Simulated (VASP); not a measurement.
# Rhodium: structure and properties in VASP, part 4 of 6

Wanted: the relaxed cell of Rhodium and its properties. Left out of this account: at least 1 further run (phonons: it ended without a result to show). The start is a cell from a database of measured crystal structures.

VASP 6.6.1; r2SCAN with rVV10; plane waves and PAW (Rh_pv).

Still holding for the runs below: This run has no spin polarisation. Its electron count is odd, so without a moment it is a metal by construction.

So far. Step 5 (Density, ELF and potential (r2SCAN + rVV10)): In this run the pressure is -0.11 GPa, small enough to go on; single stress components reach 0.11 GPa. Step 6 (Band structure (r2SCAN + rVV10)): There is no gap at this level.

## 7. Density of states (r2SCAN + rVV10)

A density of states needs more k-points than a total energy, and tetrahedra (ISMEAR = -5) or a smearing that fits the mesh; LORBIT projects the states on the PAW spheres. The mesh is finer than in the run before.

Contents of INCAR:

```
SYSTEM = Rh
PREC = Accurate
ENCUT = 400
EDIFF = 1E-06
NELM = 100
ISMEAR = -5
SIGMA = 0.2
LREAL = .FALSE.
ALGO = Normal
METAGGA = R2SCAN
LUSE_VDW = .TRUE.
IVDW_NL = 2
BPARAM = 11.95
CPARAM = 0.0093
LASPH = .TRUE.
NBANDS = 18
LORBIT = 11
LWAVE = .FALSE.
LCHARG = .FALSE.
KPAR = 2
NEDOS = 2001
```

Contents of POSCAR:

```
Rh
1.0
    0.0000000000      1.8944608082      1.8944608082
    1.8944608082      0.0000000000      1.8944608082
    1.8944608082      1.8944608082      0.0000000000
Rh
1
Direct
    0.0000000000      0.0000000000      0.0000000000
```

Contents of KPOINTS:

```
Automatic mesh
0
Gamma
18 18 18
0 0 0
```

PAW data sets: Rh_pv (PBE family, release 64).

On the command line:

```bash
> mpirun -np 2 vasp_std
```

Log:

```text
[... set-up lines as in an earlier step ...]
 entering main loop
       N       E                     dE             d eps       ncg     rms          rms(c)
Total rVV10 correction in eV:      0.3174007    15.8182988
Total rVV10 correction in eV:      0.3174007    15.8182988
DAV:   1     0.962298447478E+02    0.96230E+02   -0.68263E+03  7172   0.750E+02
[... 23 lines left out ...]
Total rVV10 correction in eV:      0.2942521    15.8182997
DAV:  12    -0.238388705601E+02    0.42033E-06   -0.13435E-07  4146   0.382E-03
Total rVV10 correction in eV:      0.2942488    15.8182997
Total rVV10 correction in eV:      0.2942488    15.8182997
Total rVV10 correction in eV:      0.2942500    15.8182997
Total rVV10 correction in eV:      0.2942500    15.8182997
   1 F= -.23838871E+02 E0= -.23838871E+02  d E =0.000000E+00
 -----------------------------------------------------------------------------
|                                                                             |
|           W    W    AA    RRRRR   N    N  II  N    N   GGGG   !!!           |
|           W    W   A  A   R    R  NN   N  II  NN   N  G    G  !!!           |
|           W    W  A    A  R    R  N N  N  II  N N  N  G       !!!           |
|           W WW W  AAAAAA  RRRRR   N  N N  II  N  N N  G  GGG   !            |
|           WW  WW  A    A  R   R   N   NN  II  N   NN  G    G                |
|           W    W  A    A  R    R  N    N  II  N    N   GGGG   !!!           |
|                                                                             |
|     Tetrahedron method does not include variations of the Fermi             |
|     occupations, so forces and stress will be inaccurate. We suggest        |
|     using a different smearing scheme ISMEAR = 1 or 2 for metals in         |
|     relaxations.                                                            |
|                                                                             |
 -----------------------------------------------------------------------------
```

The job ended after 38 s (2 MPI ranks of Intel Xeon 6975P-C (Granite Rapids), shared host; peak memory 0.35 GiB).

Parts of OUTCAR (step 7):

```text
   k-points           NKPTS =    195   k-points in BZ     NKDIM =    195   number of bands    NBANDS=     18

   NELECT =      15.0000    total number of electrons

 E-fermi :  11.9172

 k-point     1 :       0.0000    0.0000    0.0000
  band No.  band energies     occupation
    ...
      5       8.6923      2.00000
      6       8.6923      2.00000
      7       8.6923      2.00000
      8      10.8340      2.00000
      9      10.8340      2.00000
     10      28.6124      0.00000
     11      29.2754      0.00000
     12      34.4273      0.00000
     13      34.4273      0.00000
     14      34.4273      0.00000
    ...

  Total        0.0094878      0.0094878      0.0094878      0.0000000     -0.0000000      0.0000000
  in kB        1.1178696      1.1178696      1.1178696      0.0000000     -0.0000000      0.0000000
  external PRESSURE =       1.1178696 kB  Pullay stress =       0.0000000 kB

  FREE ENERGIE OF THE ION-ELECTRON SYSTEM (eV)
  ---------------------------------------------------
  free  energy   TOTEN  =       -23.8388705601 eV

  energy  without entropy=      -23.8388705601  energy(sigma->0) =      -23.83887056

[... 7 parts as in an earlier step ...]

[... 10 further parts left out ...]
```

With tetrahedra the forces and stress of a metal are not exact derivatives of the energy.

This step gave:

```
irreducible k-points                                 : 195
Fermi energy                                         : 11.92 eV
pressure                                             : 0.1118 GPa
DOS at the Fermi level, one point of the energy grid : 1.241 states/eV/cell
```

The density of states has structure finer than the step of the table below, so its rows give means over 1 eV, whole bins alone (the curve runs from -12.0 to 7.89 eV). Peaks (eV: height): total -5.6: 2.23, -2.8: 2.62, -2.2: 1.60, 0.5: 2.18; Rh d -5.6: 1.56, -2.8: 2.22, -1.3: 1.39, 0.5: 2.09; Rh p -4.4: 0.0728, -2.9: 0.107, -2.2: 0.0868, 5.6: 0.0676; Rh s -5.7: 0.234, -2.9: 0.0495.

States under -12.0 eV and over 7.9 eV are left out. Table of density of states by energy, zero at the Fermi level; means over each step; values in states/eV/cell:

```
energy (eV)   total    Rh d     Rh p    Rh s
         -9       0       0        0       0
         -8  0.0275  1.6e-4   6.3e-4  0.0172
         -7   0.107  0.0169  0.00478  0.0515
         -6    1.27   0.820   0.0345   0.178
         -5    1.38    1.04   0.0533  0.0710
         -4    1.25    1.00   0.0548  0.0235
         -3    1.81    1.49   0.0820  0.0388
         -2    1.29    1.08   0.0597  0.0212
         -1    1.30    1.15   0.0403  0.0152
          0    1.36    1.27   0.0235  0.0118
          1   0.800   0.726   0.0227  0.0159
          2   0.220   0.130   0.0356  0.0199
          3   0.228   0.114   0.0493  0.0220
          4   0.234   0.101   0.0627  0.0219
          5   0.221  0.0857   0.0666  0.0200
          6   0.197  0.0701   0.0658  0.0170
          7   0.164  0.0534   0.0596  0.0135
```

The finer mesh and the other smearing move the Fermi level by -0.03 eV from the 12×12×12 run, a small shift, which tests the Fermi level alone. Of the states within 0.3 eV of the Fermi level, the largest shares in the PAW spheres are Rh d 93 %. The rest lies in smaller channels or between the spheres.

## 8. Volume scan with r2SCAN + rVV10

An equation of state needs energies on both sides of the minimum, all on one mesh and cutoff.

INCAR, as its differences from that of step 7:

```diff
@@ -5,3 +5,3 @@
 NELM = 100
-ISMEAR = -5
+ISMEAR = 1
 SIGMA = 0.2
@@ -15,3 +15,3 @@
 LASPH = .TRUE.
-NBANDS = 18
+NBANDS = 13
 LORBIT = 11
@@ -20,2 +20,2 @@
 KPAR = 2
-NEDOS = 2001
+ISIF = 2
```

Contents of POSCAR:

```
Rh
1.0
    0.0000000000      1.8557874912      1.8557874912
    1.8557874912      0.0000000000      1.8557874912
    1.8557874912      1.8557874912      0.0000000000
Rh
1
Direct
    0.0000000000      0.0000000000      0.0000000000
```

Contents of KPOINTS:

```
Automatic mesh
0
Gamma
12 12 12
0 0 0
```

On the command line:

```bash
> mpirun -np 2 vasp_std
```

Log:

```text
[... set-up lines as in an earlier step ...]
 entering main loop
       N       E                     dE             d eps       ncg     rms          rms(c)
Total rVV10 correction in eV:      0.3042935    15.8182988
Total rVV10 correction in eV:      0.3042935    15.8182988
DAV:   1     0.828409976730E+02    0.82841E+02   -0.80321E+03  1893   0.106E+03
DAV:   2    -0.274590271894E+02   -0.11030E+03   -0.10609E+03  2057   0.329E+02
DAV:   3    -0.287557360979E+02   -0.12967E+01   -0.12950E+01  2192   0.401E+01
DAV:   4    -0.287605855354E+02   -0.48494E-02   -0.48486E-02  2147   0.255E+00
DAV:   5    -0.287606239330E+02   -0.38398E-04   -0.38396E-04  2152   0.202E-01    0.153E+01
Total rVV10 correction in eV:      0.2835818    15.8182984
Total rVV10 correction in eV:      0.2835818    15.8182984
DAV:   6    -0.237792729135E+02    0.49814E+01   -0.40021E+00  1897   0.285E+01    0.312E+00
Total rVV10 correction in eV:      0.2840676    15.8182984
Total rVV10 correction in eV:      0.2840676    15.8182984
DAV:   7    -0.237866075940E+02   -0.73347E-02   -0.43885E-02  1962   0.300E+00    0.219E+00
Total rVV10 correction in eV:      0.2816950    15.8182984
Total rVV10 correction in eV:      0.2816950    15.8182984
DAV:   8    -0.237835547094E+02    0.30529E-02   -0.37384E-03  1942   0.786E-01    0.320E-01
Total rVV10 correction in eV:      0.2810628    15.8182984
Total rVV10 correction in eV:      0.2810628    15.8182984
DAV:   9    -0.237835505696E+02    0.41398E-05   -0.51759E-04  2047   0.298E-01    0.247E-02
Total rVV10 correction in eV:      0.2809348    15.8182984
Total rVV10 correction in eV:      0.2809348    15.8182984
DAV:  10    -0.237835866078E+02   -0.36038E-04   -0.96021E-05  1972   0.126E-01    0.415E-02
Total rVV10 correction in eV:      0.2810215    15.8182984
Total rVV10 correction in eV:      0.2810215    15.8182984
DAV:  11    -0.237835756129E+02    0.10995E-04   -0.12185E-05  1922   0.499E-02    0.843E-04
Total rVV10 correction in eV:      0.2810284    15.8182984
Total rVV10 correction in eV:      0.2810284    15.8182984
DAV:  12    -0.237835755671E+02    0.45819E-07   -0.19766E-07  1021   0.564E-03
Total rVV10 correction in eV:      0.2810242    15.8182984
Total rVV10 correction in eV:      0.2810242    15.8182984
Total rVV10 correction in eV:      0.2810262    15.8182984
Total rVV10 correction in eV:      0.2810262    15.8182984
   1 F= -.23783576E+02 E0= -.23784496E+02  d E =0.276217E-02
```

Elapsed: 19 s, on 2 MPI ranks; peak memory 0.31 GiB; 38 s of CPU time.

Parts of OUTCAR (step 8):

```text
   ENCUT  =  400.0 eV  29.40 Ry    5.42 a.u.   4.28  4.28  4.28*2*pi/ulx,y,z

   NELECT =      15.0000    total number of electrons

 E-fermi :  13.1445

 k-point     1 :       0.0000    0.0000    0.0000
  band No.  band energies     occupation
    ...
      5       9.5451      2.00000
      6       9.5451      2.00000
      7       9.5451      2.00000
      8      11.9146      2.00000
      9      11.9146      2.00000
     10      29.7319      0.00000
     11      30.3709      0.00000
     12      35.9171      0.00000
     13      35.9171      0.00000

  Total        1.7128138      1.7128138      1.7128138      0.0000000      0.0000000      0.0000000
  in kB      214.6871358    214.6871358    214.6871358      0.0000000      0.0000000      0.0000000
  external PRESSURE =     214.6871358 kB  Pullay stress =       0.0000000 kB

 POSITION                                       TOTAL-FORCE (eV/Angst)
 -----------------------------------------------------------------------------------
      0.00000      0.00000      0.00000        -0.000000     -0.000000     -0.000000
 -----------------------------------------------------------------------------------
    total drift:                                0.000000      0.000000      0.000000

  FREE ENERGIE OF THE ION-ELECTRON SYSTEM (eV)
  ---------------------------------------------------
  free  energy   TOTEN  =       -23.7835755671 eV

  energy  without entropy=      -23.7863377349  energy(sigma->0) =      -23.78449629

[... 5 parts as in an earlier step ...]

[... 11 further parts left out ...]
```

The scan keeps the cell's shape and the fractional positions fixed.

This step gave:

- bands: 13
- irreducible k-points: 72
- free energy (TOTEN): -23.78 eV
- energy at zero smearing: -23.78 eV
- Fermi energy: 13.14 eV
- pressure: 21.47 GPa

The pressure here is 21.47 GPa.

## 9. Volume scan with r2SCAN + rVV10 (run 2)

INCAR is that of step 8.

Contents of POSCAR:

```
Rh
1.0
    0.0000000000      1.8688568478      1.8688568478
    1.8688568478      0.0000000000      1.8688568478
    1.8688568478      1.8688568478      0.0000000000
Rh
1
Direct
    0.0000000000      0.0000000000      0.0000000000
```

KPOINTS is that of step 8.

On the command line:

```bash
> mpirun -np 2 vasp_std
```

Log:

```text
[... set-up lines as in an earlier step ...]
 entering main loop
       N       E                     dE             d eps       ncg     rms          rms(c)
Total rVV10 correction in eV:      0.3087741    15.8182988
Total rVV10 correction in eV:      0.3087741    15.8182988
DAV:   1     0.839241354940E+02    0.83924E+02   -0.78812E+03  1887   0.105E+03
DAV:   2    -0.275125961474E+02   -0.11144E+03   -0.10696E+03  1982   0.325E+02
DAV:   3    -0.288045538044E+02   -0.12920E+01   -0.12899E+01  2317   0.402E+01
DAV:   4    -0.288096374649E+02   -0.50837E-02   -0.50835E-02  2042   0.258E+00
DAV:   5    -0.288096769197E+02   -0.39455E-04   -0.39457E-04  2202   0.202E-01    0.146E+01
Total rVV10 correction in eV:      0.2877988    15.8182995
Total rVV10 correction in eV:      0.2877988    15.8182995
DAV:   6    -0.238116953945E+02    0.49980E+01   -0.41298E+00  1887   0.288E+01    0.289E+00
Total rVV10 correction in eV:      0.2884954    15.8182995
Total rVV10 correction in eV:      0.2884954    15.8182995
DAV:   7    -0.238179006869E+02   -0.62053E-02   -0.47662E-02  1952   0.313E+00    0.202E+00
Total rVV10 correction in eV:      0.2861773    15.8182995
Total rVV10 correction in eV:      0.2861773    15.8182995
DAV:   8    -0.238152640622E+02    0.26366E-02   -0.38061E-03  1957   0.790E-01    0.335E-01
Total rVV10 correction in eV:      0.2854857    15.8182995
Total rVV10 correction in eV:      0.2854857    15.8182995
DAV:   9    -0.238152831878E+02   -0.19126E-04   -0.55270E-04  2027   0.301E-01    0.252E-02
Total rVV10 correction in eV:      0.2853567    15.8182995
Total rVV10 correction in eV:      0.2853567    15.8182995
DAV:  10    -0.238153194003E+02   -0.36213E-04   -0.10184E-04  1967   0.129E-01    0.391E-02
Total rVV10 correction in eV:      0.2854443    15.8182995
Total rVV10 correction in eV:      0.2854443    15.8182995
DAV:  11    -0.238153083490E+02    0.11051E-04   -0.11684E-05  1917   0.484E-02    0.886E-04
Total rVV10 correction in eV:      0.2854514    15.8182995
Total rVV10 correction in eV:      0.2854514    15.8182995
DAV:  12    -0.238153083226E+02    0.26310E-07   -0.20473E-07  1051   0.571E-03
Total rVV10 correction in eV:      0.2854469    15.8182995
Total rVV10 correction in eV:      0.2854469    15.8182995
Total rVV10 correction in eV:      0.2854490    15.8182995
Total rVV10 correction in eV:      0.2854490    15.8182995
   1 F= -.23815308E+02 E0= -.23816277E+02  d E =0.290495E-02
```

The job ended after 22 s (2 MPI ranks; peak memory 0.31 GiB).

From OUTCAR (step 9):

```text
   ENCUT  =  400.0 eV  29.40 Ry    5.42 a.u.   4.31  4.31  4.31*2*pi/ulx,y,z

   NELECT =      15.0000    total number of electrons

 E-fermi :  12.7270

 k-point     1 :       0.0000    0.0000    0.0000
  band No.  band energies     occupation
    ...
      5       9.2466      2.00000
      6       9.2466      2.00000
      7       9.2466      2.00000
      8      11.5363      2.00000
      9      11.5363      2.00000
     10      29.3488      0.00000
     11      29.9756      0.00000
     12      35.4057      0.00000
     13      35.4058      0.00000

  Total        1.0913013      1.0913013      1.0913013      0.0000000      0.0000000      0.0000000
  in kB      133.9359460    133.9359460    133.9359460      0.0000000      0.0000000      0.0000000
  external PRESSURE =     133.9359460 kB  Pullay stress =       0.0000000 kB

 POSITION                                       TOTAL-FORCE (eV/Angst)
 -----------------------------------------------------------------------------------
      0.00000      0.00000      0.00000        -0.000000     -0.000000     -0.000000
 -----------------------------------------------------------------------------------
    total drift:                                0.000000     -0.000000      0.000000

  FREE ENERGIE OF THE ION-ELECTRON SYSTEM (eV)
  ---------------------------------------------------
  free  energy   TOTEN  =       -23.8153083226 eV

  energy  without entropy=      -23.8182132684  energy(sigma->0) =      -23.81627664

[... 5 parts as in an earlier step ...]

[... 11 further parts left out ...]
```

This step gave:

* free energy (TOTEN): -23.82 eV
* energy at zero smearing: -23.82 eV
* Fermi energy: 12.73 eV
* pressure: 13.39 GPa

The pressure falls from 21.47 to 13.39 GPa.

The run ends at a pressure of 13.39 GPa.

## 10. Volume scan with r2SCAN + rVV10 (run 3)

INCAR is that of step 9.

Contents of POSCAR:

```
Rh
1.0
    0.0000000000      1.8817459230      1.8817459230
    1.8817459230      0.0000000000      1.8817459230
    1.8817459230      1.8817459230      0.0000000000
Rh
1
Direct
    0.0000000000      0.0000000000      0.0000000000
```

KPOINTS is that of step 9.

On the command line:

```bash
> mpirun -np 2 vasp_std
```

Log:

```text
[... set-up lines as in an earlier step ...]
 entering main loop
       N       E                     dE             d eps       ncg     rms          rms(c)
Total rVV10 correction in eV:      0.3131417    15.8182988
Total rVV10 correction in eV:      0.3131417    15.8182988
DAV:   1     0.829159963904E+02    0.82916E+02   -0.78110E+03  1882   0.105E+03
DAV:   2    -0.275453173135E+02   -0.11046E+03   -0.10579E+03  2037   0.325E+02
DAV:   3    -0.288388484029E+02   -0.12935E+01   -0.12918E+01  2252   0.398E+01
DAV:   4    -0.288439574186E+02   -0.51090E-02   -0.51082E-02  2142   0.258E+00
DAV:   5    -0.288439981981E+02   -0.40780E-04   -0.40780E-04  2162   0.205E-01    0.140E+01
Total rVV10 correction in eV:      0.2919230    15.8183000
Total rVV10 correction in eV:      0.2919230    15.8183000
DAV:   6    -0.238314342035E+02    0.50126E+01   -0.42543E+00  1887   0.291E+01    0.270E+00
Total rVV10 correction in eV:      0.2928295    15.8183000
Total rVV10 correction in eV:      0.2928295    15.8183000
DAV:   7    -0.238360794114E+02   -0.46452E-02   -0.51870E-02  1937   0.327E+00    0.187E+00
Total rVV10 correction in eV:      0.2905694    15.8183000
Total rVV10 correction in eV:      0.2905694    15.8183000
DAV:   8    -0.238338412909E+02    0.22381E-02   -0.38835E-03  1977   0.796E-01    0.346E-01
Total rVV10 correction in eV:      0.2898198    15.8183000
Total rVV10 correction in eV:      0.2898198    15.8183000
DAV:   9    -0.238338872977E+02   -0.46007E-04   -0.59360E-04  1977   0.305E-01    0.257E-02
Total rVV10 correction in eV:      0.2896892    15.8183000
Total rVV10 correction in eV:      0.2896892    15.8183000
DAV:  10    -0.238339239699E+02   -0.36672E-04   -0.10787E-04  1987   0.132E-01    0.369E-02
Total rVV10 correction in eV:      0.2897778    15.8183000
Total rVV10 correction in eV:      0.2897778    15.8183000
DAV:  11    -0.238339128509E+02    0.11119E-04   -0.11258E-05  1942   0.469E-02    0.955E-04
Total rVV10 correction in eV:      0.2897850    15.8183000
Total rVV10 correction in eV:      0.2897850    15.8183000
DAV:  12    -0.238339128378E+02    0.13104E-07   -0.21040E-07  1051   0.576E-03
Total rVV10 correction in eV:      0.2897805    15.8183000
Total rVV10 correction in eV:      0.2897805    15.8183000
Total rVV10 correction in eV:      0.2897825    15.8183000
Total rVV10 correction in eV:      0.2897825    15.8183000
   1 F= -.23833913E+02 E0= -.23834930E+02  d E =0.305209E-02
```

It took 21 s on 2 MPI ranks; peak memory 0.31 GiB; 40 s of CPU time.

OUTCAR, selected parts (step 10):

```text
  Total        0.5179304      0.5179304      0.5179304     -0.0000000     -0.0000000      0.0000000
  in kB       62.2685902     62.2685902     62.2685902     -0.0000000     -0.0000000      0.0000000
  external PRESSURE =      62.2685902 kB  Pullay stress =       0.0000000 kB

 POSITION                                       TOTAL-FORCE (eV/Angst)
 -----------------------------------------------------------------------------------
      0.00000      0.00000      0.00000         0.000000     -0.000000      0.000000
 -----------------------------------------------------------------------------------
    total drift:                                0.000000      0.000000      0.000000

  FREE ENERGIE OF THE ION-ELECTRON SYSTEM (eV)
  ---------------------------------------------------
  free  energy   TOTEN  =       -23.8339128378 eV

  energy  without entropy=      -23.8369649280  energy(sigma->0) =      -23.83493020

[... 1 part as in an earlier step ...]

[... 2 further parts left out ...]
[key lines of the parts left out:]
E-fermi :  12.3271
```

The pressure falls from 13.39 to 6.23 GPa.

The run ends at a pressure of 6.23 GPa.

## Rerun: too low a cutoff for the pressure

This study has ENCUT = 400 eV for its scan of the volume. The stress converges more slowly with the cutoff than energy differences do. VASP takes it at a fixed set of plane waves, and what an incomplete set leaves out, the Pulay stress, makes the pressure too low and a relaxed cell too small. VASP doesn't warn of that. The scan shows it: its pressures should equal -dE/dV of its own energies, but lie 1.3 GPa below on average.

The scan's 7 single points are repeated at higher cutoffs. Changes from the first run's INCAR to the rerun's:

```diff
-ENCUT = 400
+ENCUT = 680
```

The runs side by side (E is the free energy, in a Birch-Murnaghan fit):

| run | ENCUT (eV) | pressure less -dE/dV (GPa) | volume at zero pressure (Å³/atom) | volume at the energy's minimum (Å³/atom) | wall time |
| --- | --- | --- | --- | --- | --- |
| first runs | 400 | -1.26 | 13.593 | 13.650 | 2.4 min on 2 ranks, 7 runs |
| the same again | 400 | -1.26 | 13.593 | 13.650 | 3.6 min on 2 ranks, 7 runs |
| test | 520 | -0.11 | 13.644 | 13.650 | 5.4 min on 2 ranks, 7 runs |
| rerun | 680 | -0.05 | 13.646 | 13.649 | 8 min on 2 ranks, 7 runs |

The last two rows agree within 0.002 Å³/atom and 0.06 GPa, so the tabulated values have converged to about that. The first runs were on 2 MPI ranks of Intel Xeon 6975P-C (Granite Rapids), shared host. The later ones used another build of VASP 6.6.1, on AMD EPYC (Zen 3 and Zen 4) in virtual machines on shared hosts, so their times compare only roughly.

At the higher cutoff the two pressures agree within 0.06 GPa on average. The volume at zero pressure goes from 13.593 to 13.646 Å³/atom, while the volume at the energy's minimum goes from 13.650 to 13.649 Å³/atom. So pressures above at the first cutoff are too low by about 1.2 GPa, and a cell relaxed on them is too small by about 0.4 % in volume. The properties computed on that cell weren't redone in this section.

(Continued in part 5 of 6.)

[Lines on the potential files, build, host, timing and source positions are cut from VASP's logs without a mark.]

[Logs are printed without paths, hosts, clocks, repeated set-up lines and the standing remarks that a program may print on its own settings, such as how far it seeks lower states.]

[Hosts, paths, dates, database ids (printed as entryN), source tags and the programs' standing remarks are cut or masked in the printed files.]

[In band tables of VASP the shares of atoms and orbitals are scaled to a sum of 1 inside the atoms' spheres.]
